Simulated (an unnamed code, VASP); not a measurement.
# Te2Mo: VASP beside the unnamed code

Wanted: the spread between two codes on one cell, functional and k mesh. The cell is taken from a series of runs on this material, whose earlier steps may have relaxed, scaled, displaced or heated it; both programs get it as it stands.

Program: the unnamed code. Level of theory: plane waves, with VASP 6.6.1 beside it; PBEsol. Results are calculated unless marked as measured.

## Step 1: The starting structure

The cell holds 3 atoms: 1 Mo and 2 Te. Its edges and angles: a = 3.421 Å, b = 3.474 Å, c = 31.000 Å, α = 90.0°, β = 90.0°, γ = 119.5°. Vacuum lies along c.

Coordinates:

```
Mo Te
1.0
     3.42116    0.00000    0.00000
    -1.71058    3.02327    0.00000
     0.00000    0.00000   31.00000
Mo Te
1 2
Direct
  0.33441 0.66883 0.32258
  0.66613 0.33225 0.38119
  0.66613 0.33225 0.26397
```

## Step 2: VASP: zone-centre phonons, PBEsol, pair 1

Second derivatives magnify differences that forces hide, and they need a tight electronic threshold.

Lines of VASP's logs that name or quote its potential files are left out.

Input file INCAR:

```
SYSTEM = Te2Mo
PREC = Accurate
ENCUT = 500
EDIFF = 1E-08
NELM = 120
ISMEAR = 0
SIGMA = 0.01
LREAL = .FALSE.
ALGO = Normal
GGA = PS
NBANDS = 19
LASPH = .TRUE.
LORBIT = 11
LWAVE = .FALSE.
LCHARG = .FALSE.
ISIF = 2
LDIPOL = .TRUE.
IDIPOL = 3
DIPOL = 0.5 0.5 0.323
LVHAR = .TRUE.
IBRION = 8
GGA_COMPAT = .FALSE.
EFERMI = MIDGAP
NELMDL = -8
KPAR = 2
```

Input file POSCAR:

```
Te2Mo
1.0
    3.4211565655      0.0000000000      0.0000000000
   -1.7105782828      3.0232739756      0.0000000000
    0.0000000000      0.0000000000     31.0000000000
Mo Te
1 2
Direct
    0.3344143741      0.6688287483      0.3225806452
    0.6661261462      0.3322522926      0.3811939712
    0.6661261462      0.3322522926      0.2639673192
```

Input file KPOINTS:

```
Automatic mesh
0
Gamma
9 9 1
0 0 0
```

The projector-augmented-wave data sets are Mo_sv and Te (PBE family, release 64).

On the command line:

```sh
> mpirun -np 2 vasp_std
```

Numbers of over 12 decimals in the logs are rounded to 6 here.

The program printed:

```text
[banner, memory and clock lines left out]
running    2 mpi-ranks, on    1 nodes
 distrk:  each k-point on    1 cores,    2 groups
 distr:  one band on    1 cores,    1 groups

 POSCAR found type information on POSCAR MoTe
 POSCAR found :  2 types and       3 ions
|                                                                             |
|               ----> ADVICE to this user running VASP <----                  |
|                                                                             |
|     You enforced a specific xc type in the INCAR file but a different       |
|     [... a line on the potential file left out ...]
|     I HOPE YOU KNOW WHAT YOU ARE DOING!                                     |
|                                                                             |

 LDA part: xc-table for (Slater+PW92), standard interpolation
 POSCAR, INCAR and KPOINTS ok, starting setup
 FFT: planning ... GRIDC
 FFT: planning ... GRID_SOFT
 FFT: planning ... GRID
 WAVECAR not read
 entering main loop
       N       E                     dE             d eps       ncg     rms          rms(c)
DAV:   1     0.133457234825E+03    0.13346E+03   -0.11964E+04  1350   0.964E+02
DAV:   2    -0.932783223850E+01   -0.14279E+03   -0.14005E+03  1359   0.193E+02
DAV:   3    -0.201518106648E+02   -0.10824E+02   -0.10748E+02  1341   0.475E+01
DAV:   4    -0.203622458240E+02   -0.21044E+00   -0.20989E+00  1372   0.688E+00
DAV:   5    -0.203646607804E+02   -0.24150E-02   -0.24147E-02  1311   0.813E-01
DAV:   6    -0.203647174943E+02   -0.56714E-04   -0.56713E-04  1400   0.996E-02
DAV:   7    -0.203647183076E+02   -0.81337E-06   -0.81306E-06  1317   0.119E-02
DAV:   8    -0.203647183312E+02   -0.23527E-07   -0.23196E-07  1395   0.153E-03    0.170E+01
DAV:   9    -0.198639918103E+02    0.50073E+00   -0.38565E+00  1008   0.118E+01    0.623E+00
DAV:  10    -0.198528190134E+02    0.11173E-01   -0.40136E+00  1003   0.944E+00    0.449E+00
DAV:  11    -0.196040405131E+02    0.24878E+00   -0.12673E+00   989   0.582E+00    0.154E+00
DAV:  12    -0.196074474992E+02   -0.34070E-02   -0.96249E-02  1172   0.166E+00    0.956E-01
DAV:  14    -0.195999966142E+02    0.87407E-05   -0.13714E-03  1159   0.218E-01    0.112E-01
DAV:  15    -0.196002452186E+02   -0.24860E-03   -0.35338E-04  1162   0.842E-02    0.735E-02
[...]
DAV:  23    -0.196009564649E+02   -0.60044E-05   -0.19206E-07  1211   0.222E-03    0.901E-04
DAV:  24    -0.196009601235E+02   -0.36586E-05   -0.63423E-08   998   0.696E-04    0.836E-04
DAV:  25    -0.196009617795E+02   -0.16560E-05   -0.28262E-08  1008   0.641E-04    0.106E-04
DAV:  26    -0.196009628086E+02   -0.10291E-05   -0.87136E-09   875   0.312E-04    0.339E-04
DAV:  27    -0.196009633226E+02   -0.51399E-06   -0.74390E-10   959   0.164E-04    0.184E-04
DAV:  28    -0.196009634457E+02   -0.12304E-06    0.25226E-09   793   0.837E-05    0.960E-05
DAV:  29    -0.196009635112E+02   -0.65501E-07    0.21004E-09   759   0.141E-04    0.706E-05
DAV:  30    -0.196009635162E+02   -0.50750E-08    0.29264E-09   628   0.355E-05
   1 F= -.19600964E+02 E0= -.19600964E+02  d E =0.000000E+00
 Linear response reoptimize wavefunctions to high precision
DAV:   1    -0.196009635234E+02   -0.71545E-08    0.29224E-09   687   0.290E-05
DAV:   2    -0.196009635234E+02    0.10914E-10    0.29713E-09   631   0.692E-06
DAV:   3    -0.196009635234E+02   -0.18190E-11    0.29749E-09   601   0.286E-06
 Linear response DOF=           6
 Linear response progress:
  Degree of freedom:   1/  6
       N       E                     dE             d eps       ncg     rms          rms(c)
RMM:   1    -0.775415644986E+00   -0.77542E+00    0.42694E+00  1672   0.208E+01
RMM:   2    -0.574481523435E+00    0.20093E+00   -0.30713E-01  2358   0.366E+00    0.131E-01
RMM:   3    -0.574660765371E+00   -0.17924E-03   -0.66007E-03  2990   0.519E-01    0.669E-02
RMM:   4    -0.573923314379E+00    0.73745E-03   -0.53876E-04  3390   0.143E-01    0.272E-02
RMM:   5    -0.573739078126E+00    0.18424E-03   -0.73705E-05  3458   0.432E-02    0.488E-03
RMM:   6    -0.573784501314E+00   -0.45423E-04   -0.18193E-05  3360   0.145E-02    0.206E-03
RMM:   7    -0.573795040481E+00   -0.10539E-04   -0.76622E-06  3491   0.594E-03    0.128E-03
[...]
RMM:   4    -0.577048027467E+00    0.69771E-03   -0.50850E-04  2030   0.138E-01    0.272E-02
RMM:   5    -0.576873660923E+00    0.17437E-03   -0.62700E-05  2012   0.413E-02    0.746E-03
RMM:   6    -0.576896318232E+00   -0.22657E-04   -0.14308E-05  1907   0.160E-02    0.499E-03
RMM:   7    -0.576922244649E+00   -0.25926E-04   -0.30430E-06  1846   0.760E-03    0.156E-03
RMM:   8    -0.576938603426E+00   -0.16359E-04   -0.19319E-06  2006   0.330E-03    0.595E-04
RMM:   9    -0.576931268888E+00    0.73345E-05   -0.65907E-07  2028   0.167E-03    0.117E-04
RMM:  10    -0.576932389709E+00   -0.11208E-05   -0.65721E-07  2123   0.656E-04    0.565E-05
RMM:  11    -0.576933250338E+00   -0.86063E-06   -0.10795E-07  1988   0.351E-04    0.185E-05
RMM:  12    -0.576933449205E+00   -0.19887E-06    0.26805E-09  2186   0.194E-04    0.755E-06
RMM:  13    -0.576933464659E+00   -0.15453E-07    0.21720E-09  2152   0.123E-04    0.820E-06
RMM:  14    -0.576933567677E+00   -0.10302E-06   -0.73058E-08  2017   0.947E-05    0.329E-06
[...]
RMM:   8    -0.699230663008E+00   -0.92299E-04   -0.24645E-05  1709   0.177E-02    0.861E-03
RMM:   9    -0.699346563299E+00   -0.11590E-03   -0.33235E-05  1855   0.869E-03    0.703E-03
RMM:  10    -0.699457254283E+00   -0.11069E-03   -0.49206E-06  1597   0.726E-03    0.174E-03
RMM:  11    -0.699474938180E+00   -0.17684E-04   -0.15855E-05  1732   0.303E-03    0.115E-03
RMM:  12    -0.699520728523E+00   -0.45790E-04   -0.27225E-06  1658   0.352E-03    0.130E-03
RMM:  13    -0.699532041952E+00   -0.11313E-04   -0.46114E-06  1806   0.253E-03    0.380E-04
RMM:  14    -0.699536774491E+00   -0.47325E-05    0.17037E-06  1765   0.113E-03    0.323E-04
[...]
RMM:  21    -0.699521333820E+00    0.81084E-08   -0.33645E-07  1774   0.783E-05    0.223E-06
RMM:  22    -0.699521422918E+00   -0.89098E-07   -0.18833E-07  1743   0.705E-05    0.202E-06
RMM:  23    -0.699521568645E+00   -0.14573E-06   -0.18327E-07  1733   0.699E-05    0.149E-06
RMM:  24    -0.699521715706E+00   -0.14706E-06   -0.13637E-07  1621   0.676E-05    0.766E-07
RMM:  25    -0.699521795761E+00   -0.80055E-07   -0.11352E-07  1490   0.669E-05    0.496E-07
RMM:  26    -0.699521841125E+00   -0.45363E-07   -0.45928E-08  1345   0.666E-05    0.345E-07
RMM:  27    -0.699521858184E+00   -0.17060E-07   -0.14539E-07  1328   0.665E-05    0.239E-07
RMM:  28    -0.699521861344E+00   -0.31597E-08   -0.35620E-08  1085   0.661E-05    0.220E-07
 first order change of Fermi-energy  -0.66742E-01
 force on displaced ion       1 direction 3 :  -0.000   0.005 -49.822
 Linear response progress:
  Degree of freedom:   4/  6
       N       E                     dE             d eps       ncg     rms          rms(c)
RMM:   1    -0.393852171246E-01   -0.39385E-01   -0.11121E-02  3839   0.941E-01
RMM:   2    -0.360172609953E-01    0.33680E-02   -0.39544E-03  2663   0.301E-01    0.745E-02
RMM:   3    -0.360682565121E-01   -0.50996E-04   -0.26218E-04  2691   0.744E-02    0.423E-02
RMM:   4    -0.360711598533E-01   -0.29033E-05   -0.19434E-05  2738   0.229E-02    0.255E-02
RMM:   5    -0.360786308524E-01   -0.74710E-05   -0.63382E-06  2606   0.155E-02    0.284E-03
RMM:   6    -0.360718463404E-01    0.67845E-05   -0.34133E-07  2841   0.389E-03    0.788E-04
RMM:   7    -0.360695649077E-01    0.22814E-05   -0.87450E-09  2888   0.115E-03    0.600E-04
RMM:   8    -0.360692044104E-01    0.36050E-06    0.16126E-07  2733   0.338E-04    0.404E-04
RMM:   9    -0.360689166329E-01    0.28778E-06   -0.25661E-08  2678   0.210E-04    0.437E-05
RMM:  10    -0.360689416558E-01   -0.25023E-07    0.19313E-10  3021   0.845E-05    0.231E-05
RMM:  11    -0.360689331470E-01    0.85087E-08   -0.76223E-09  2893   0.453E-05    0.919E-06
 first order change of Fermi-energy  -0.15727E-03
 force on displaced ion       2 direction 1 :  -7.005  -0.004   0.001
 Linear response progress:
  Degree of freedom:   5/  6
       N       E                     dE             d eps       ncg     rms          rms(c)
RMM:   1    -0.400756104688E-01   -0.40076E-01   -0.99807E-03  2325   0.948E-01
RMM:   2    -0.366445833885E-01    0.34310E-02   -0.41283E-03  1619   0.304E-01    0.746E-02
RMM:   3    -0.366920926635E-01   -0.47509E-04   -0.25919E-04  1613   0.756E-02    0.429E-02
RMM:   4    -0.366956077651E-01   -0.35151E-05   -0.13826E-05  1664   0.235E-02    0.257E-02
RMM:   5    -0.367054420115E-01   -0.98342E-05   -0.85043E-06  1584   0.167E-02    0.581E-03
RMM:   6    -0.367025542603E-01    0.28878E-05    0.11413E-06  1537   0.655E-03    0.212E-03
RMM:   7    -0.366967402941E-01    0.58140E-05   -0.17394E-07  1707   0.252E-03    0.562E-04
RMM:   8    -0.366957860286E-01    0.95427E-06   -0.12016E-08  1766   0.511E-04    0.500E-04
RMM:   9    -0.366955468427E-01    0.23919E-06    0.10250E-08  1681   0.200E-04    0.111E-04
RMM:  10    -0.366954563850E-01    0.90458E-07   -0.31749E-08  1801   0.885E-05    0.155E-05
RMM:  11    -0.366954123546E-01    0.44030E-07    0.84947E-09  1713   0.350E-05    0.103E-05
RMM:  12    -0.366954040895E-01    0.82651E-08    0.11285E-08  1741   0.260E-05    0.202E-06
 first order change of Fermi-energy   0.41057E-01
 force on displaced ion       2 direction 2 :   0.000  -6.923   0.192
 Linear response progress:
  Degree of freedom:   6/  6
       N       E                     dE             d eps       ncg     rms          rms(c)
RMM:   1    -0.121654187405E+00   -0.12165E+00   -0.15733E-02  2456   0.171E+00
RMM:   2    -0.876362229065E-01    0.34018E-01   -0.14226E-02  1632   0.569E-01    0.337E-01
RMM:   3    -0.826914670977E-01    0.49448E-02   -0.22142E-02  1625   0.456E-01    0.245E-01
[... 3 lines left out ...]
RMM:   7    -0.807839577526E-01   -0.73359E-04   -0.27301E-05  1516   0.292E-02    0.140E-02
RMM:   8    -0.808740360485E-01   -0.90078E-04   -0.76083E-06  1706   0.114E-02    0.262E-03
RMM:   9    -0.809170979363E-01   -0.43062E-04   -0.12267E-06  1626   0.329E-03    0.156E-03
RMM:  10    -0.809551402074E-01   -0.38042E-04   -0.77379E-07  1548   0.276E-03    0.849E-04
RMM:  11    -0.809815018390E-01   -0.26362E-04   -0.48829E-07  1578   0.191E-03    0.556E-04
RMM:  12    -0.810046387332E-01   -0.23137E-04   -0.57172E-07  1673   0.158E-03    0.311E-04
RMM:  13    -0.810059650953E-01   -0.13264E-05   -0.17560E-08  1698   0.989E-04    0.165E-04
RMM:  14    -0.810081759330E-01   -0.22108E-05   -0.64002E-08  1726   0.629E-04    0.227E-04
[...]
RMM:  22    -0.810032034186E-01   -0.32430E-07   -0.15933E-08  1414   0.476E-05    0.296E-06
RMM:  23    -0.810032585828E-01   -0.55164E-07   -0.15108E-07  1532   0.486E-05    0.223E-06
RMM:  24    -0.810032685919E-01   -0.10009E-07   -0.70597E-08  1161   0.463E-05    0.801E-07
RMM:  25    -0.810032956170E-01   -0.27025E-07   -0.86234E-08  1230   0.465E-05    0.607E-07
RMM:  26    -0.810033311132E-01   -0.35496E-07   -0.34701E-08  1449   0.469E-05    0.902E-07
RMM:  27    -0.810033411306E-01   -0.10017E-07   -0.93442E-08  1110   0.461E-05    0.750E-07
RMM:  28    -0.810033428913E-01   -0.17608E-08   -0.17732E-07   818   0.458E-05    0.646E-07
RMM:  29    -0.810033471268E-01   -0.42355E-08   -0.85075E-08   975   0.460E-05    0.453E-07
 first order change of Fermi-energy   0.98360E+00
 force on displaced ion       2 direction 3 :  -0.000   0.192  -6.954
 Linear response finished
```

Parts of OUTCAR (step 2):

```text
ion  position               nearest neighbor table
   1  0.334  0.669  0.323-   2 2.70   3 2.70   2 2.70   3 2.70   2 2.71   3 2.71
   2  0.666  0.332  0.381-   1 2.70   1 2.70   1 2.71   3 3.63
   3  0.666  0.332  0.264-   1 2.70   1 2.70   1 2.71   2 3.63

  LATTYP: Found a base centered orthorhombic cell.
 ALAT       =     3.4211565655
 B/A-ratio  =     1.7673987833
 C/A-ratio  =     9.0612631742

 Subroutine GETGRP returns: Found  4 space group operations
 (whereof  2 operations were pure point group operations)

The static configuration has the point symmetry C_1h.
 The point group associated with its full space group is C_2v.

 Found     25 irreducible k-points:

   k-points           NKPTS =     25   k-points in BZ     NKDIM =     25   number of bands    NBANDS=     19

   dimension x,y,z NGX =    28 NGY =   28 NGZ =  240
   dimension x,y,z NGXF=    56 NGYF=   56 NGZF=  480

   ENCUT  =  500.0 eV  36.75 Ry    6.06 a.u.   6.24  6.33 56.52*2*pi/ulx,y,z

   NELECT =      26.0000    total number of electrons

 k-points in reciprocal lattice and weights: Automatic mesh
   0.00000000  0.00000000  0.00000000       0.012
   0.11111111  0.00000000  0.00000000       0.049
   0.22222222  0.00000000  0.00000000       0.049
   0.33333333  0.00000000  0.00000000       0.049
   0.44444444  0.00000000  0.00000000       0.049
   0.00000000  0.11111111  0.00000000       0.025
   0.11111111  0.11111111  0.00000000       0.049
   0.22222222  0.11111111  0.00000000       0.049
   0.33333333  0.11111111  0.00000000       0.049
[...]
0.00000000  0.44444444  0.00000000       0.025
   0.11111111  0.44444444  0.00000000       0.025

 dipolmoment           0.000000      0.000000     -0.000000 electrons x Angstroem

 average (electrostatic) potential at core
       1 -82.9889       2 -95.7765       3 -95.7765

  Total        1.3471845      0.2914560      0.1017530     -0.0000000      0.0000000      0.0000000
  in kB        6.7317117      1.4563689      0.5084470     -0.0000000      0.0000000      0.0000000
  external PRESSURE =       2.8988425 kB  Pullay stress =       0.0000000 kB

  energy-cutoff  :      500.00
  volume of cell :      320.64
      direct lattice vectors                 reciprocal lattice vectors
     3.421156566  0.000000000  0.000000000     0.292298812  0.165383622  0.000000000
    -1.710578283  3.023273976  0.000000000     0.000000000  0.330767244  0.000000000
     0.000000000  0.000000000 31.000000000     0.000000000  0.000000000  0.032258065

 POSITION                                       TOTAL-FORCE (eV/Angst)
 -----------------------------------------------------------------------------------
     -0.00000      2.02205     10.00000        -0.000000      0.000623     -0.000000
      1.71058      1.00449     11.81701         0.000000     -0.000311      0.030727
      1.71058      1.00449      8.18299         0.000000     -0.000311     -0.030727
 -----------------------------------------------------------------------------------
    total drift:                                0.000000      0.000278     -0.000004

 Eigenvectors and eigenvalues of the dynamical matrix
 ----------------------------------------------------

   1 f  =   11.730592 THz    73.705482 2PiTHz  391.290424 cm-1    48.513808 meV
             X         Y         Z           dx          dy          dz
     -0.000000  2.022053 10.000000     0.000000    0.000000    0.963429
      1.710578  1.004490 11.817013    -0.000000    0.004260   -0.189430
      1.710578  1.004490  8.182987     0.000000   -0.004260   -0.189430

   2 f  =    7.201515 THz    45.248454 2PiTHz  240.216688 cm-1    29.783060 meV
             X         Y         Z           dx          dy          dz
     -0.000000  2.022053 10.000000     0.852514   -0.000000   -0.000000
      1.710578  1.004490 11.817013    -0.369607    0.000000   -0.000000
      1.710578  1.004490  8.182987    -0.369607    0.000000    0.000000

   3 f  =    7.142385 THz    44.876931 2PiTHz  238.244332 cm-1    29.538519 meV
             X         Y         Z           dx          dy          dz
     -0.000000  2.022053 10.000000     0.000000    0.852170   -0.000000
      1.710578  1.004490 11.817013    -0.000000   -0.369516    0.019006
      1.710578  1.004490  8.182987    -0.000000   -0.369516   -0.019006

   4 f  =    5.216927 THz    32.778917 2PiTHz  174.017941 cm-1    21.575465 meV
             X         Y         Z           dx          dy          dz
     -0.000000  2.022053 10.000000     0.000000    0.022820    0.000000
      1.710578  1.004490 11.817013    -0.000000   -0.010044   -0.706851
      1.710578  1.004490  8.182987    -0.000000   -0.010044    0.706851

   5 f  =    3.558589 THz    22.359274 2PiTHz  118.701752 cm-1    14.717135 meV
             X         Y         Z           dx          dy          dz
     -0.000000  2.022053 10.000000     0.000000    0.000000    0.000000
      1.710578  1.004490 11.817013     0.707107   -0.000000    0.000000
      1.710578  1.004490  8.182987    -0.707107    0.000000    0.000000

   6 f  =    3.546731 THz    22.284768 2PiTHz  118.306211 cm-1    14.668094 meV
             X         Y         Z           dx          dy          dz
     -0.000000  2.022053 10.000000    -0.000000    0.000000    0.008164
      1.710578  1.004490 11.817013    -0.000000   -0.707067    0.004861
      1.710578  1.004490  8.182987     0.000000    0.707067    0.004861

   7 f/i=    0.000040 THz     0.000253 2PiTHz    0.001344 cm-1     0.000167 meV
             X         Y         Z           dx          dy          dz
     -0.000000  2.022053 10.000000     0.522704   -0.000000    0.000000
      1.710578  1.004490 11.817013     0.602819   -0.000000    0.000000
      1.710578  1.004490  8.182987     0.602819   -0.000000   -0.000000

   8 f/i=    0.001049 THz     0.006589 2PiTHz    0.034981 cm-1     0.004337 meV
             X         Y         Z           dx          dy          dz
     -0.000000  2.022053 10.000000    -0.000000   -0.522767    0.000000
      1.710578  1.004490 11.817013    -0.000000   -0.602791    0.000127
      1.710578  1.004490  8.182987    -0.000000   -0.602791   -0.000127

   9 f/i=    3.358437 THz    21.101680 2PiTHz  112.025387 cm-1    13.889372 meV
             X         Y         Z           dx          dy          dz
     -0.000000  2.022053 10.000000     0.000000   -0.000000   -0.267838
      1.710578  1.004490 11.817013     0.000000   -0.006230   -0.681243
      1.710578  1.004490  8.182987    -0.000000    0.006230   -0.681243

 ELASTIC MODULI CONTR FROM IONIC RELAXATION (kBar)
 Direction    XX          YY          ZZ          XY          YZ          ZX
 --------------------------------------------------------------------------------
 XX         -77.4916    -50.6693   -170.3852      0.0000     -0.0000      0.0000
 YY         -50.6693    -81.2091   -176.4177      0.0000     -0.0000      0.0000
 ZZ        -170.3852   -176.4177   -462.5358      0.0000     -0.0000      0.0000
 XY           0.0000      0.0000      0.0000    -15.3207      0.0000      0.0000
 YZ          -0.0000     -0.0000     -0.0000      0.0000   -227.9537      0.0000
 ZX           0.0000      0.0000      0.0000      0.0000      0.0000   -177.6494
 --------------------------------------------------------------------------------

 vacuum level on the upper side and lower side of the slab         2.983         2.983
```

This run has no spin polarisation, so a moment on Mo, if there is one, isn't seen. The gap is read on the k-mesh alone, so it is an upper bound where the band edges lie off the mesh. Energies printed during the response cycles are not total energies of the cell. The PAW data sets were made with PBE, which is usual practice but a small mismatch for other functionals.

## A fault in the set-up: the dipole correction in a response run

The input of VASP's phonon run in step 2 combines linear response (IBRION = 8) with the dipole correction (LDIPOL). VASP doesn't warn of that, but in this version the combination can spoil the modes that move atoms along the normal. The modes show it: a free slab can be moved in any direction at no cost, so three of them must be zero, yet only two lie within 10 cm⁻¹ of zero.

The rerun leaves the dipole correction out. Changes to INCAR:

```diff
-LDIPOL = .TRUE.
-IDIPOL = 3
-DIPOL = 0.5 0.5 0.323
-LVHAR = .TRUE.
-KPAR = 2
+KPAR = 8
```

KPAR shares the k points among the ranks. Before and after:

| run | LDIPOL |
| --- | --- |
| first run | on |
| rerun | off |
| finite displacements | on |

The modes in cm⁻¹, with imaginary ones negative and each column sorted, so that a row need not be the same vibration throughout:

| no. | first run | rerun | finite displacements |
| --- | --- | --- | --- |
| 1 | -112.0 | 0.0 | 0.0 |
| 2 | 0.0 | 0.0 | 0.0 |
| 3 | 0.0 | 0.0 | 0.0 |
| 4 | 118.3 | 118.3 | 118.2 |
| 5 | 118.7 | 118.7 | 118.7 |
| 6 | 174.0 | 174.0 | 174.1 |
| 7 | 238.2 | 238.2 | 238.2 |
| 8 | 240.2 | 240.2 | 240.2 |
| 9 | 391.3 | 297.2 | 297.3 |

Finite displacements (IBRION = 6) are an independent check, and do work with the dipole correction. Row by row, the rerun and that check differ by at most 0.2 cm⁻¹. Differences are taken before rounding. The first run was on 2 MPI ranks of AMD EPYC 7R43 (Zen 3), shared host. The new runs used another build of VASP 6.6.1, on 8 MPI ranks of AMD EPYC (Zen 3) in a virtual machine, shared host.

Row by row, the first run and the rerun differ most at no. 1 (-112.0 against 0.0 cm⁻¹) and no. 9 (391.3 against 297.2 cm⁻¹). These values supersede the first ones. Other numbers and conclusions above still rest on the first settings, and may be off too.

(Continued in part 2 of 3.)

[Lines on the potential files, build, host, timing and source positions are cut from VASP's logs without a mark.]

[Logs are printed without paths, hosts, clocks, repeated set-up lines and the standing remarks that a program may print on its own settings, such as how far it seeks lower states.]

[Hosts, paths, dates, database ids (printed as entryN), source tags and the programs' standing remarks are cut or masked in the printed files.]

[VASP runs that did not converge can be left out without a line of their own.]
